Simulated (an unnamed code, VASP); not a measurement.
# SiO2: VASP beside the unnamed code, part 2 of 2

Aim: how closely do two programs agree when they are given the same cell, functional and k mesh? The cell is taken from a series of runs on this material, whose earlier steps may have relaxed, scaled, displaced or heated it; both programs get it as it stands.

VASP 6.6.1 and the unnamed code.

So far: The structure; VASP: G0W0 gap, LDA.

## (3) the unnamed code: G0W0 gap, LDA

Level of this step: the unnamed code beside VASP: G0W0 on Kohn-Sham DFT, plane waves, LDA (unnamed code).

The unnamed code runs on its PAW soft_1 files.

The same cell, functional (in two slightly different forms) and mesh now go to the unnamed code, which takes its cutoff from its data sets.

Input file input.yaml:

```yaml
crystal:
  lattice:
    - [-2.279088, 2.279088, 3.744]
    - [2.279088, -2.279088, 3.744]
    - [2.279088, 2.279088, -3.744]
  atoms:
    - { symbol: Si, position: [0.0, 0.0, 0.0] }
    - { symbol: Si, position: [0.75, 0.25, 0.5] }
    - { symbol: O, position: [1.0167075537, 0.625, 0.8917075537] }
    - { symbol: O, position: [0.375, 0.2667075537, 0.3917075537] }
    - { symbol: O, position: [0.7332924463, 0.125, 0.1082924463] }
    - { symbol: O, position: [0.875, -0.0167075537, 0.6082924463] }
kpoints:
  mp_grid: { grid: [4, 4, 4] }
hamiltonian:
  xc: lda
  pseudopotentials: { kind: paw, paw: { folder: soft_1 }, xc_functional: pbe }
scf:
  occupations: { method: fixed }
gw:
  n_empty_bands: 317
  ecut_chi: 140
  qp_bands: [v2, c2]
  qp_kpoints: band_edges
  screening: { model: contour_deformation }
```

Command:

```bash
> dft run input.yaml --threads 3 --pin off --max-ram 92160MiB --backend cuda --events-out ev --progress --plain --runs-dir out --devices 1 --max-vram 13GiB
```

Numbers of over 12 decimals in the logs are rounded to 6 here.

The program printed:

```text
GPUs: using 1 of 1 available (devices: 1).
Engine: dft, x86_64-unknown-linux-gnu
Pseudopotentials: kind: paw
Pseudopotential: Si, paw, valence charge 4, recommended cutoff 420 eV (normal), soft_1/Si.paw
Pseudopotential: O, paw, valence charge 6, recommended cutoff 420 eV (normal), soft_1/O.paw
Functional definition: SPW92
  exchange = slater_x
  correlation = pw_c
device memory: the entry about to start is reckoned to put 0.7 GiB on a device that reports 61.5 GiB free (of which the cap on the GPU budget leaves the run 13.0 GiB)
GPU FFT provider: cuFFT
GPU libraries: cuBLAS 13.8.2, cuFFT 12.4.0, cuSOLVER 12.3.4
Crystal: 6 atoms, lattice volume = 77.789 Å³
Basis set: ecut = 420 eV, 1557 PW (Γ)
Bands: 22, of which v1, the nominal top of the filled ones, is band 16 counted from 1 (15 counted from 0)
Symmetry: 8 space group operations
Space group: I-42d (ITA 122), of the structure as read, at distance tolerance 4.3e-5 Å
k-points: 13 of 64 (time reversal used)
Non-local potential: Si, projectors of the file, l = 0: 2, l = 1: 2, l = 2: 1
Non-local potential: O, projectors of the file, l = 0: 2, l = 1: 2, l = 2: 1
PAW form: soft (Blöchl's): semilocal exchange-correlation on the pseudo side does not see the compensation charge
PAW frozen core: Si, regenerated for the run's functional, and the local potential with it (the file was generated under x = pbe(κ = 0.804, μ = 0.219515), c = pbe(β = 0.066725))
PAW frozen core: O, regenerated for the run's functional, and the local potential with it (the file was generated under x = pbe(κ = 0.804, μ = 0.219515), c = pbe(β = 0.066725))
PAW one-centre angular grid: Si, 110 points (default); XC on 64 Gauss nodes
PAW one-centre angular grid: O, 110 points (default); XC on 64 Gauss nodes
Initial density: superposition of atomic densities (chi_scale 0.1, normalization cell, long waves kept (reshape's long-wave potential 0.00 eV rms))
Initial wavefunctions: pseudopotential atomic-orbital guess
GPU buffer pool allocated for 46656 grid points (all kernels)
GPU transforms: local potential and band sums: pruned to the plane-wave sphere, on 36×36×36
Functional: x = slater, c = lda
SCF iter   1: F=—  HF=-3448.416517 eV  |F-HF|=—  |Δ(HF+E_count)|=         —  Δρ=1.23e-1  dr2=1.04e1  ethr=3.10e-3  ⟨swp⟩=5.0  Hψ=1440  notcnv=0  defer=45
preconditioner: auto → none  [insulator: Δε(μ)=7.531 eV  Ē_g=17.986 eV  n_scr=14 (ndim 8)  ℏωp=23.8 eV  f_vac=0.053  ε∞_Penn≈2.8]
SCF iter   2: F=—  HF=-3445.695756 eV  |F-HF|=—  |Δ(HF+E_count)|=    2.72e0  Δρ=6.43e-2  dr2=1.40e0  ethr=3.10e-3  ⟨swp⟩=3.8  Hψ=830  notcnv=0  defer=39
SCF iter   3: F=—  HF=-3445.300584 eV  |F-HF|=—  |Δ(HF+E_count)|=   3.95e-1  Δρ=1.93e-2  dr2=1.31e-1  ethr=3.10e-3  ⟨swp⟩=2.0  Hψ=577  notcnv=0  defer=33
SCF iter   4: F=—  HF=-3445.287425 eV  |F-HF|=—  |Δ(HF+E_count)|=   1.32e-2  Δρ=1.83e-3  dr2=1.09e-3  ethr=4.10e-4  ⟨swp⟩=2.2  Hψ=415  notcnv=0  defer=52
SCF iter   5: F=—  HF=-3445.287736 eV  |F-HF|=—  |Δ(HF+E_count)|=   3.12e-4  Δρ=2.84e-4  dr2=1.73e-5  ethr=3.41e-6  ⟨swp⟩=2.1  Hψ=494  notcnv=0  defer=52
SCF iter   6: F=—  HF=-3445.287748 eV  |F-HF|=—  |Δ(HF+E_count)|=   1.18e-5  Δρ=6.21e-5  dr2=1.82e-6  ethr=5.41e-8  ⟨swp⟩=2.6  Hψ=521  notcnv=0  defer=34
SCF iter   7: F=-3445.287748 eV  HF=-3445.287748 eV  |F-HF|=8.13e-9  |Δ(HF+E_count)|=   4.70e-7  Δρ=8.30e-6  dr2=2.48e-8  ethr=3.13e-10  ⟨swp⟩=10.7  Hψ=1620  notcnv=0
SCF 1 converged in 7 iterations: F = -3445.287748 eV  dr2 = 2.48e-8
  greatest PAW one-centre occupation: 0.858 electrons in one spin orbital (limit 2), on the O atom at site 5 (counted from 0), in its partial waves of l = 0
device memory: the entry about to start is reckoned to put 0.8 GiB on a device that reports 59.9 GiB free (of which the cap on the GPU budget leaves the run 13.0 GiB)
NSCF: frozen V_eff on 13 k-points, pencils in batches of 32, up to order 88
the band table was solved once the SCF had ended and its energy, with any forces and stress, was formed, with the checks that follow a solve (1523 applications of the Hamiltonian). They found nothing against the state; the energy, forces and stress were not computed again (output.eigenvalues in the input reference)
device memory: the entry about to start is reckoned to put 5.1 GiB on a device that reports 55.8 GiB free (of which the cap on the GPU budget leaves the run 13.0 GiB)
NSCF: frozen V_eff on 13 k-points
G₀W₀ screening: q 1/13
[... further progress lines ...]
device memory: the entry about to start is reckoned to put 0.4 GiB on a device that reports 36.8 GiB free (of which the cap on the GPU budget leaves the run 13.0 GiB)
NSCF: frozen V_eff on 1 k-points
device memory: the entry about to start is reckoned to put 0.4 GiB on a device that reports 36.8 GiB free (of which the cap on the GPU budget leaves the run 13.0 GiB)
NSCF: frozen V_eff on 1 k-points
SCF converged after 7 iterations
Free energy (F): -3445.287748 eV
Harris-Foulkes:  -3445.287748 eV  (|F-HF|=8.13e-9)
Internal energy: -3445.287748 eV  (E = F + TS)
E sigma→0 (E₀):  -3445.287748 eV
Fermi energy:    1.436909 eV
--- Per-component energies (eV) ---
  E_band       = -159.589339
  E_kinetic    = 775.018854
  E_local      = -2054.460138  (includes V_loc(G=0)·N_el)
  E_nonlocal   = 265.011245
  E_hartree    = 752.300727
  E_xc         = -396.058391
  E_vxc        = -461.479840  (∫ρ·V_xc dr)
  E_paw        = -1582.254562  (= ΣΔE_a)
  E_vpaw       = -188.279809  (= ΣTr[D̂ρ^β])
  E_aug_tail   = 0.003398  (compensation charges beyond the density's cutoff)
  E_ewald      = -1205.405226
  E_core_change = 0.556347  (= ΣΔE_core)
  E_smearing   = -0.000000  (= −TS)
  E_closure    = 0.000000  (closes the sum)
  Σ components = -3445.287748   (vs F -3445.287748, Δ=0.00e0)
--- Band table (eV; the first three rows and the last of 13) ---
  k-point 0: bands = [... 12 lower, 0.2234, 0.2509, 1.4147, 1.4147, 7.5473, 9.8200, 12.6307, 12.6307, ... 2 higher]
  k-point 1: bands = [... 12 lower, 0.3335, 0.6144, 1.3480, 1.3720, 8.9624, 10.8165, 12.0304, 12.6195, ... 2 higher]
  k-point 2: bands = [... 12 lower, 0.8421, 0.8421, 1.2759, 1.2759, 11.1429, 11.1429, 11.7164, 11.7164, ... 2 higher]
  k-point 12: bands = [... 12 lower, -0.1140, -0.1140, 1.4369, 1.4369, 10.5050, 10.5050, 10.6852, 10.6852, ... 2 higher]
--- G₀W₀: contour deformation, 6 samples at zero and on the imaginary axis and 2 off it, 64 q-points, 317 empty bands' worth ---
  eigenvalues of the whole cell's RPA ε∞ on this k-mesh (on a slab, of 1 + 4πα/V) = 2.3136, 2.3136, 2.3927; static W/v taken at q = 0 is 0.427486
  bands read: the sum over 333 bands ends inside a degenerate multiplet in 5 slots, whose members it reads at an even weight; the widest, k=2: bands 333 to 334 (counted from 1) at 1/2 each
  gw.qp_kpoints: band_edges: 13 of 13 stored k-points solved, in 1 pass; an edge of the gap read off the rows below is read off those points alone
    ik  band        ε_KS         Σx   Σc(E_QP)       V_xc       Z   E_QP_lin       E_QP  E_QP is
     0    15      1.4147   -26.2871     4.1315   -20.4351  0.8033    -0.3310    -0.3057  root
     0    16      1.4147   -26.2871     4.1315   -20.4351  0.8033    -0.3310    -0.3057  root
     0    17      7.5473    -7.5854    -3.4699   -12.5526  0.8657     9.0560     9.0446  root
     0    18      9.8200    -5.4597    -3.8776   -11.0525  0.8646    11.5523    11.5352  root
     1    15      1.3480   -26.3621     4.1312   -20.5197  0.8032    -0.3882    -0.3632  root
     1    16      1.3720   -26.3488     4.1465   -20.4821  0.8030    -0.3736    -0.3482  root
     1    17      8.9624    -8.4722    -3.5595   -13.7027  0.8568    10.6492    10.6335  root
     1    18     10.8165    -5.9574    -4.0302   -11.8229  0.8579    12.6733    12.6518  root
     2    15      1.2759   -26.6451     4.1409   -20.8038  0.8030    -0.4489    -0.4245  root
     2    16      1.2759   -26.6451     4.1409   -20.8038  0.8030    -0.4489    -0.4245  root
     2    17     11.1429    -7.6134    -3.8644   -13.3309  0.8505    13.0192    12.9961  root
     2    18     11.1429    -7.6134    -3.8644   -13.3309  0.8505    13.0192    12.9961  root
     3    15      1.3185   -26.0747     4.1236   -20.2172  0.8035    -0.4412    -0.4153  root
     3    16      1.3990   -26.4508     4.1393   -20.6045  0.8030    -0.3328    -0.3080  root
     3    17      8.5531    -8.1543    -3.5317   -13.2993  0.8598    10.1806    10.1664  root
     3    18     10.5152    -5.9881    -3.9402   -11.7219  0.8593    12.3287    12.3088  root
     4    15      1.2165   -26.5139     4.1439   -20.6603  0.8026    -0.5182    -0.4932  root
     4    16      1.3037   -26.3127     4.1439   -20.4462  0.8031    -0.4443    -0.4188  root
     4    17     10.2875    -8.4582    -3.8608   -14.1777  0.8510    12.1680    12.1461  root
     4    18     11.2087    -7.6977    -4.1184   -13.7858  0.8511    13.2044    13.1784  root
     5    15      1.2239   -25.9005     4.1115   -20.0474  0.8036    -0.5441    -0.5177  root
     5    16      1.2933   -26.5991     4.1389   -20.7642  0.8027    -0.4271    -0.4027  root
     5    17     10.0631    -8.7601    -4.0138   -14.6654  0.8506    11.9773    11.9544  root
     5    18     10.7133    -6.9392    -3.6892   -12.3693  0.8566    12.4732    12.4541  root
[...]
11    15      1.2829   -26.3788     4.1489   -20.5141  0.8028    -0.4581    -0.4328  root
    11    16      1.2829   -26.3788     4.1489   -20.5141  0.8028    -0.4581    -0.4328  root
    11    17     10.7423    -7.7077    -3.9784   -13.6144  0.8512    12.6948    12.6706  root
    11    18     10.7423    -7.7077    -3.9784   -13.6144  0.8512    12.6948    12.6706  root
    12    15      1.4369   -26.5139     4.1321   -20.6868  0.8033    -0.2822    -0.2579  root
    12    16      1.4369   -26.5139     4.1321   -20.6868  0.8033    -0.2822    -0.2579  root
    12    17     10.5050    -7.7005    -3.7001   -13.1714  0.8533    12.2956    12.2757  root
    12    18     10.5050    -7.7005    -3.7001   -13.1714  0.8533    12.2956    12.2757  root
```

Elapsed: 23 s, on 1 × NVIDIA H100 80GB HBM3 (shared by up to 6 runs) with 3 threads of AMD EPYC 7R13 (Zen 3), shared host; peak memory 1.3 GiB.

## (4) Side by side

Known differences besides the potentials themselves: the two LDA forms differ slightly; fixed occupations in the unnamed code, narrow Gaussian smearing in VASP; the cutoff is 420 eV in the unnamed code and 440 eV in VASP; VASP's log shows a relativistic correction to its local exchange, the unnamed code's none; the unnamed code integrates over frequency by contour deformation, VASP on a grid of NOMEGA points; the unnamed code's G0W0 levels solve the quasiparticle equation, VASP's are linearised. Total energies have different zeros and are not compared.

The two programs side by side:

| quantity | unnamed code | VASP | difference |
| --- | --- | --- | --- |
| G0W0 gap on the mesh (eV) | 9.30 | 9.28 | +0.02 |
| Kohn-Sham gap under it (eV) | 6.11 | 6.12 | -0.01 |

## (5) What came out

| Quantity | Value |
| --- | --- |
| difference in G0W0 gap on the mesh (G0W0 gap, LDA) | 0.025 eV |

In words: The difference in G0W0 gap on the mesh is 0.025 eV (G0W0 gap, LDA). Such differences can come from data sets, numerical settings and the points named under the comparisons, not from the functional's error against experiment.

[Lines on the potential files, build, host, timing and source positions are cut from VASP's logs without a mark.]

[Logs are printed without paths, hosts, clocks, repeated set-up lines and the standing remarks that a program may print on its own settings, such as how far it seeks lower states.]

[Hosts, paths, dates, database ids (printed as entryN), source tags and the programs' standing remarks are cut or masked in the printed files.]
